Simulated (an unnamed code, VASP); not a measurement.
**ZnPS3 in two plane-wave programs**

Wanted: the spread between two codes on one cell, functional and k mesh. The cell is taken from a series of runs on this material, whose earlier steps may have relaxed, scaled, displaced or heated it; both programs get it as it stands.

Method: plane waves, with VASP 6.6.1 beside it; G0W0 gap at LDA, in the unnamed code.

## (1) Starting point

It takes space group C2/m (No. 12, monoclinic). Conventional cell: a = 5.848 Å, b = 10.137 Å, c = 6.591 Å, α = 90.00°, β = 107.04°, γ = 90.00°. Zn has 6 S at 2.50 to 2.51 Å nearest. Nearest to P lie 3 S at 2.03 Å and 1 P at 2.19 Å. Nearest to S lie 1 P at 2.03 Å and 2 Zn at 2.50 Å. Nearest to S lie 1 P at 2.03 Å and 2 Zn at 2.51 Å. Farther neighbours and most contacts between anions are not listed.

## (2) VASP: G0W0 gap, LDA

Quasiparticle shifts depend on high empty states and on the cores, so they are the hardest test of two PAW sets.

Lines of VASP's logs that name or quote its potential files are left out.

The run reads the wave functions of an earlier VASP run, which isn't shown here.

INCAR reads:

```
SYSTEM = ZnPS3
PREC = Accurate
ENCUT = 430
ISMEAR = 0
SIGMA = 0.01
LREAL = .FALSE.
GGA = CA
NBANDS = 405
ALGO = EVGW0
NELMGW = 1
ENCUTGW = 90
NOMEGA = 64
PRECFOCK = Fast
NBANDSGW = 51
LWAVE = .FALSE.
LCHARG = .FALSE.
```

POSCAR reads:

```
ZnPS3
1.0
    2.9241439516     -5.0686337764      0.0002131003
    2.9241439516      5.0686337764      0.0002131003
   -1.9314010456      0.0000000000      6.3013826400
Zn P S
2 2 6
Direct
    0.6674819479      0.3325180521      0.0000000000
    0.3325180521      0.6674819479      0.0000000000
    0.9420357264      0.9420357264      0.8265338672
    0.0579642736      0.0579642736      0.1734661328
    0.5801548021      0.9164201668      0.7487598531
    0.0835798332      0.4198451979      0.2512401469
    0.7465943414      0.7465943414      0.2505942246
    0.2534056586      0.2534056586      0.7494057754
    0.4198451979      0.0835798332      0.2512401469
    0.9164201668      0.5801548021      0.7487598531
```

KPOINTS reads:

```
Automatic mesh
0
Gamma
2 2 2
0 0 0
```

The projector-augmented-wave data sets are Zn_sv_GW, P_GW and S_GW (LDA family, release 64).

The run is started by

```
$ export OMP_NUM_THREADS=3
$ mpirun -np 1 vasp_std
```

Numbers of over 12 decimals in the logs are rounded to 6 here.

The log of the run:

```text
[banner, memory and clock lines left out]
running    1 mpi-ranks, on    1 nodes
 distrk:  each k-point on    1 cores,    1 groups
 distr:  one band on    1 cores,    1 groups
 Offloading initialized ...    1 GPUs detected
 POSCAR found type information on POSCAR ZnP S
 POSCAR found :  3 types and      10 ions
|                                                                             |
|           W    W    AA    RRRRR   N    N  II  N    N   GGGG   !!!           |
|           W    W   A  A   R    R  NN   N  II  NN   N  G    G  !!!           |
|           W    W  A    A  R    R  N N  N  II  N N  N  G       !!!           |
|           W WW W  AAAAAA  RRRRR   N  N N  II  N  N N  G  GGG   !            |
|           WW  WW  A    A  R   R   N   NN  II  N   NN  G    G                |
|           W    W  A    A  R    R  N    N  II  N    N   GGGG   !!!           |
|                                                                             |
|     The default for ENCUTGWSOFT is different in this version of VASP.       |
|     please manually set ENCUTGWSOFT =90 in the INCAR file.                  |
|                                                                             |

 LDA part: xc-table for (Slater(with rela. corr.)+CA(PZ))
 , standard interpolation
 found WAVECAR, reading the header
 POSCAR, INCAR and KPOINTS ok, starting setup
 FFT: planning ... GRIDC
 FFT: planning ... GRID_SOFT
 FFT: planning ... GRID
 reading WAVECAR
 the WAVECAR file was read successfully
 initial charge from wavefunction

 The Fermi energy was updated, please check that it is located mid-gap
 values below the HOMO (VB) or above the LUMO (CB) will cause erroneous energies
 E-fermi :   5.3807

 calculate exact exchange contribution
 the WAVEDER file was read successfully
|                                                                             |
|           W    W    AA    RRRRR   N    N  II  N    N   GGGG   !!!           |
|           W    W   A  A   R    R  NN   N  II  NN   N  G    G  !!!           |
|           W    W  A    A  R    R  N N  N  II  N N  N  G       !!!           |
|           W WW W  AAAAAA  RRRRR   N  N N  II  N  N N  G  GGG   !            |
|           WW  WW  A    A  R   R   N   NN  II  N   NN  G    G                |
|           W    W  A    A  R    R  N    N  II  N    N   GGGG   !!!           |
|                                                                             |
|     Automatic setting of frequency mesh for GW failed. Frequency mesh       |
|     properly not suitable for determining QP energies. Consider             |
|     increasing number of kpoints.                                           |
|                                                                             |

energies w=
    0.000    0.000    1.309    0.000    2.615    0.000    3.915    0.000
    5.208    0.000    6.490    0.000    7.761    0.000    9.019    0.000
   10.261    0.000   11.488    0.000   12.699    0.000   13.894    0.000
   15.074    0.000   16.238    0.000   17.387    0.000   18.523    0.000
   19.647    0.000   20.760    0.000   21.863    0.000   22.959    0.000
   24.050    0.000   25.136    0.000   26.221    0.000   27.306    0.000
   28.394    0.000   29.487    0.000   30.587    0.000   31.698    0.000
   32.823    0.000   33.963    0.000   35.123    0.000   36.306    0.000
   37.517    0.000   38.758    0.000   40.035    0.000   41.353    0.000
   42.718    0.000   44.135    0.000   45.611    0.000   47.156    0.000
   48.777    0.000   50.485    0.000   52.292    0.000   54.212    0.000
   56.259    0.000   58.454    0.000   60.817    0.000   63.375    0.000
   66.159    0.000   69.207    0.000   72.563    0.000   76.285    0.000
   80.443    0.000   85.123    0.000   90.439    0.000   96.535    0.000
  103.605    0.000  111.906    0.000  121.793    0.000  133.771    0.000
  148.579    0.000  167.344    0.000  191.877    0.000  225.279    0.000
 responsefunction array rank=     374
 LDA part: xc-table for (Slater(with rela. corr.)+CA(PZ))
 , standard interpolation

 allocating  64 responsefunctions rank=   374
 shmem allocating  64 responsefunctions rank=   374
 response function shared by NCSHMEM nodes    1
 Doing            64  frequencies on each core in blocks of            64
NQ=   1    0.0000    0.0000    0.0000,
|.........|.........|.........|.........|.........|.........|.........|.........
 performed        496000 updates of chi_q(r,r)
 total number of BLAS operations        529.61 Gflops
NQ=   2    0.5000    0.0000    0.0000,
|.........|.........|.........|.........|.........|.........|.........|.........
 performed       1075000 updates of chi_q(r,r)
 total number of BLAS operations       1123.82 Gflops
NQ=   3    0.5000    0.5000    0.0000,
|.........|.........|.........|.........|.........|.........|.........|.........
 performed       1571000 updates of chi_q(r,r)
 total number of BLAS operations       1610.80 Gflops
NQ=   4    0.0000    0.0000    0.5000,
|.........|.........|.........|.........|.........|.........|.........|.........
 performed       2067000 updates of chi_q(r,r)
 total number of BLAS operations       2166.85 Gflops
NQ=   5    0.5000    0.0000    0.5000,
|.........|.........|.........|.........|.........|.........|.........|.........
 performed       2646000 updates of chi_q(r,r)
 total number of BLAS operations       2781.14 Gflops
NQ=   6    0.5000    0.5000    0.5000,
|.........|.........|.........|.........|.........|.........|.........|.........
 performed       3142000 updates of chi_q(r,r)
 total number of BLAS operations       3313.66 Gflops
 resolving degeneracies of screened two electron integrals

 calculate QP shifts <psi_nk| G(iteration)W_0 |psi_nk>: iteration 1
 entering main loop
```

Hardware: 1 × NVIDIA H100 80GB HBM3 (shared with other runs) with 1 MPI rank × 3 threads of AMD EPYC 7R13 (Zen 3), shared host.

OUTCAR, selected parts (step 2):

```text
ion  position               nearest neighbor table
   1  0.667  0.333  0.000-   5 2.50   6 2.50   9 2.50  10 2.50   7 2.51   8 2.51
   2  0.333  0.667  0.000-   9 2.50  10 2.50   5 2.50   6 2.50   7 2.51   8 2.51
   3  0.942  0.942  0.827-   5 2.03  10 2.03   8 2.03   4 2.19
   4  0.058  0.058  0.173-   6 2.03   9 2.03   7 2.03   3 2.19
   5  0.580  0.916  0.749-   3 2.03   1 2.50   2 2.50
   6  0.084  0.420  0.251-   4 2.03   1 2.50   2 2.50
   7  0.747  0.747  0.251-   4 2.03   2 2.51   1 2.51
   8  0.253  0.253  0.749-   3 2.03   2 2.51   1 2.51
   9  0.420  0.084  0.251-   4 2.03   2 2.50   1 2.50
  10  0.916  0.580  0.749-   3 2.03   2 2.50   1 2.50

  LATTYP: Found a base centered monoclinic cell.
 ALAT       =     5.8482879187
 B/A-ratio  =     1.7333735434
 C/A-ratio  =     1.1269504758
 COS(beta)  =    -0.2929784061

 Subroutine GETGRP returns: Found  4 space group operations
 (whereof  4 operations were pure point group operations)

The static configuration has the point symmetry C_2h.

 Found      6 irreducible k-points:

   k-points           NKPTS =      6   k-points in BZ     NKDIM =      8   number of bands    NBANDS=    405

   dimension x,y,z NGX =    40 NGY =   40 NGZ =   48
   dimension x,y,z NGXF=    80 NGYF=   80 NGZF=   96

   ENCUT  =  430.0 eV  31.60 Ry    5.62 a.u.   9.89  9.89 11.14*2*pi/ulx,y,z

   NELECT =      86.0000    total number of electrons

  energy-cutoff  :      430.00
  volume of cell :      186.79
      direct lattice vectors                 reciprocal lattice vectors
     2.924143952 -5.068633776  0.000213100     0.170986395 -0.098645912  0.052408070
     2.924143952  5.068633776  0.000213100     0.170986395  0.098645912  0.052408070
    -1.931401046  0.000000000  6.301382640    -0.000011565  0.000000000  0.158691786

 k-points in reciprocal lattice and weights: Automatic mesh
   0.00000000  0.00000000  0.00000000       0.125
   0.50000000  0.00000000  0.00000000       0.250
   0.50000000  0.50000000  0.00000000       0.125
   0.00000000  0.00000000  0.50000000       0.125
   0.50000000  0.00000000  0.50000000       0.250
   0.50000000  0.50000000  0.50000000       0.125

 E-fermi :   5.3807

 QP shifts <psi_nk| G(iteration)W_0 |psi_nk>: iteration 1
 for sc-GW calculations column KS-energies equals QP-energies in previous step
 and V_xc(KS)=  KS-energies - (<T + V_ion + V_H > + <T+V_H+V_ion>^1  + <V_x>^1)
 k-point   1 :       0.0000    0.0000    0.0000
  band No.  KS-energies  QP-energies   sigma(KS)   V_xc(KS)     V^pw_x(r,r')   Z            occupation Imag(sigma)
    ...
     40       3.4414       2.9628     -14.3483     -13.7330     -16.4900       0.7777       2.0000       0.4097
     41       3.5265       3.0348     -14.4563     -13.8237     -16.6320       0.7774       2.0000       0.4130
     42       3.9427       3.4130     -15.5993     -14.9183     -17.8463       0.7778       2.0000       0.3895
     43       3.9935       3.4651     -15.6595     -14.9797     -17.9058       0.7772       2.0000       0.3883
     44       6.4550       7.5205     -11.5239     -12.8651      -7.6232       0.7944       0.0000      -0.3960
     45       7.5674       8.7040     -11.3515     -12.7966      -7.2131       0.7865       0.0000      -0.4643
     46       7.6605       8.6424     -10.6702     -11.9051      -6.7646       0.7951       0.0000      -0.4182
     47       7.9704       8.9562     -10.8104     -12.0575      -6.8101       0.7905       0.0000      -0.4427
    ...

 k-point   2 :       0.5000    0.0000    0.0000
  band No.  KS-energies  QP-energies   sigma(KS)   V_xc(KS)     V^pw_x(r,r')   Z            occupation Imag(sigma)
    ...
     40       3.1923       2.6376     -14.6446     -13.9308     -16.9398       0.7771       2.0000       0.4323
     41       3.2806       2.7228     -15.0516     -14.3323     -17.3712       0.7754       2.0000       0.4265
     42       3.7034       3.1868     -14.9026     -14.2396     -17.0329       0.7791       2.0000       0.3865
     43       4.1186       3.5711     -15.3937     -14.6890     -17.6851       0.7769       2.0000       0.3963
     44       7.0581       8.0640     -11.2797     -12.5395      -7.4846       0.7985       0.0000      -0.3910
     45       7.2802       8.3054     -11.1233     -12.4235      -7.3135       0.7886       0.0000      -0.4216
     46       7.6335       8.5535     -10.9597     -12.1204      -7.1452       0.7926       0.0000      -0.4167
     47       7.6843       8.7621     -11.8145     -13.1849      -7.8873       0.7864       0.0000      -0.4415
    ...

 k-point   3 :       0.5000    0.5000    0.0000
  band No.  KS-energies  QP-energies   sigma(KS)   V_xc(KS)     V^pw_x(r,r')   Z            occupation Imag(sigma)
    ...
     40       3.2541       2.7043     -14.0910     -13.3796     -16.3716       0.7727       2.0000       0.4445
     41       3.4304       2.9045     -15.2287     -14.5503     -17.4651       0.7752       2.0000       0.4090
     42       4.0606       3.5377     -15.3943     -14.7216     -17.5786       0.7772       2.0000       0.3814
     43       4.3065       3.7683     -15.6258     -14.9328     -17.9189       0.7766       2.0000       0.3907
     44       6.7160       7.6818     -10.9726     -12.1770      -7.2875       0.8020       0.0000      -0.3684
     45       7.1338       8.0202     -10.9241     -12.0412      -7.2539       0.7934       0.0000      -0.3950
     46       7.3378       8.3122     -11.4717     -12.7045      -7.7274       0.7904       0.0000      -0.4137
     47       7.8680       8.9818     -11.3285     -12.7469      -7.2224       0.7852       0.0000      -0.4646
    ...

 k-point   4 :       0.0000    0.0000    0.5000
  band No.  KS-energies  QP-energies   sigma(KS)   V_xc(KS)     V^pw_x(r,r')   Z            occupation Imag(sigma)
    ...
     40       3.3742       2.8801     -14.3116     -13.6761     -16.4866       0.7774       2.0000       0.4171
     41       3.4519       2.9411     -14.4383     -13.7805     -16.6592       0.7765       2.0000       0.4207
     42       4.0097       3.4913     -15.6294     -14.9632     -17.8445       0.7782       2.0000       0.3834
     43       4.0744       3.5622     -15.6832     -15.0249     -17.8896       0.7780       2.0000       0.3815
     44       6.9309       8.0168     -11.8908     -13.2677      -7.9548       0.7887       0.0000      -0.4206
     45       7.5513       8.6114     -10.9248     -12.2660      -6.9009       0.7904       0.0000      -0.4392
     46       7.8013       8.8650     -11.1108     -12.4598      -7.0359       0.7885       0.0000      -0.4568
     47       7.9145       8.9580     -11.1391     -12.4495      -7.2217       0.7964       0.0000      -0.4154
    ...

[... 2 further parts left out ...]
```

## Rerun on a finer frequency grid

The log of VASP's run of step 2 holds a warning that should have been acted on:

```text
 -----------------------------------------------------------------------------
|                                                                             |
|           W    W    AA    RRRRR   N    N  II  N    N   GGGG   !!!           |
|           W    W   A  A   R    R  NN   N  II  NN   N  G    G  !!!           |
|           W    W  A    A  R    R  N N  N  II  N N  N  G       !!!           |
|           W WW W  AAAAAA  RRRRR   N  N N  II  N  N N  G  GGG   !            |
|           WW  WW  A    A  R   R   N   NN  II  N   NN  G    G                |
|           W    W  A    A  R    R  N    N  II  N    N   GGGG   !!!           |
|                                                                             |
|     Automatic setting of frequency mesh for GW failed. Frequency mesh       |
|     properly not suitable for determining QP energies. Consider             |
|     increasing number of kpoints.                                           |
|                                                                             |
 -----------------------------------------------------------------------------
```

The input set NOMEGA = 64 and nothing else about the grid, which reaches 225 eV with a spacing of 1.24 eV near 10 eV. Its first step, 1.31 eV, is too large beside a starting gap of 2.15 eV. The warning suggests more k points, but the grid itself can be refined on the same mesh. A coarse grid also brings a wide broadening, because the default CSHIFT goes as OMEGAMAX/NOMEGA, and that shifts the quasiparticle levels.

The rerun takes more frequencies, sets the end of the grid's dense part (OMEGAMAX), and fixes CSHIFT so that grid and broadening can be tested one at a time. After a fresh ground state and empty bands, the GW step runs with these changes:

```diff
-NOMEGA = 64
+NOMEGA = 384
+MAXMEM = 1400
+OMEGAMAX = 30
+CSHIFT = 0.2
```

MAXMEM only caps each rank's memory. Started by `mpirun -np 27 vasp_std`, it gives these band edges in OUTCAR:

```text
 k-point   3 :       0.5000    0.5000    0.0000
  band No.  KS-energies  QP-energies   sigma(KS)   V_xc(KS)     V^pw_x(r,r')   Z            occupation Imag(sigma)
    ...
     43       4.3065       3.9117     -15.4562     -14.9328     -17.9189       0.7543       2.0000       0.0355
    ...
 k-point   1 :       0.0000    0.0000    0.0000
  band No.  KS-energies  QP-energies   sigma(KS)   V_xc(KS)     V^pw_x(r,r')   Z            occupation Imag(sigma)
    ...
     44       6.4549       7.3130     -11.7591     -12.8652      -7.6232       0.7758       0.0000      -0.0415
```

One finer run alone wouldn't show convergence, so it is part of a series:

| run | NOMEGA | OMEGAMAX (eV) | CSHIFT (eV) | spacing near 10 eV (eV) | grid warning | gap (eV) |
| --- | --- | --- | --- | --- | --- | --- |
| first run | 64 | default | default | 1.24 | yes | 3.752 |
| the same again | 64 | default | default | 1.24 | yes | 3.752 |
| test | 192 | 30 | 0.4 | 0.30 | no | 3.414 |
| test | 192 | 30 | 0.2 | 0.30 | no | 3.401 |
| rerun | 384 | 30 | 0.2 | 0.15 | no | 3.401 |

Doubling the grid from 192 to 384 points moves the gap by under 1 meV, and the warning is gone. Halving the broadening from 0.4 to 0.2 eV moves it by 13 meV. So the frequency integration is now good to about 0.02 eV. The first run was on 1 × NVIDIA H100 80GB HBM3 (shared with other runs) with 1 MPI rank × 3 threads of AMD EPYC 7R13 (Zen 3), shared host. The new runs used another build of VASP 6.6.1, on 27 MPI ranks of AMD EPYC (Zen 4) in a virtual machine, shared host.

The quasiparticle gap on this mesh is 3.40 eV, not 3.75 eV: the first grid put it 0.35 eV (10 %) too high. The smallest direct gap goes from 3.91 to 3.57 eV. Any other number that rests on VASP's first quasiparticle levels is still that of the coarse grid. The reruns keep the bands, response cutoff and k mesh of the first, so they say nothing about convergence in those.

[end of part 1 of 2]

[Lines on the potential files, build, host, timing and source positions are cut from VASP's logs without a mark.]

[Logs are printed without paths, hosts, clocks, repeated set-up lines and the standing remarks that a program may print on its own settings, such as how far it seeks lower states.]

[Hosts, paths, dates, database ids (printed as entryN), source tags and the programs' standing remarks are cut or masked in the printed files.]
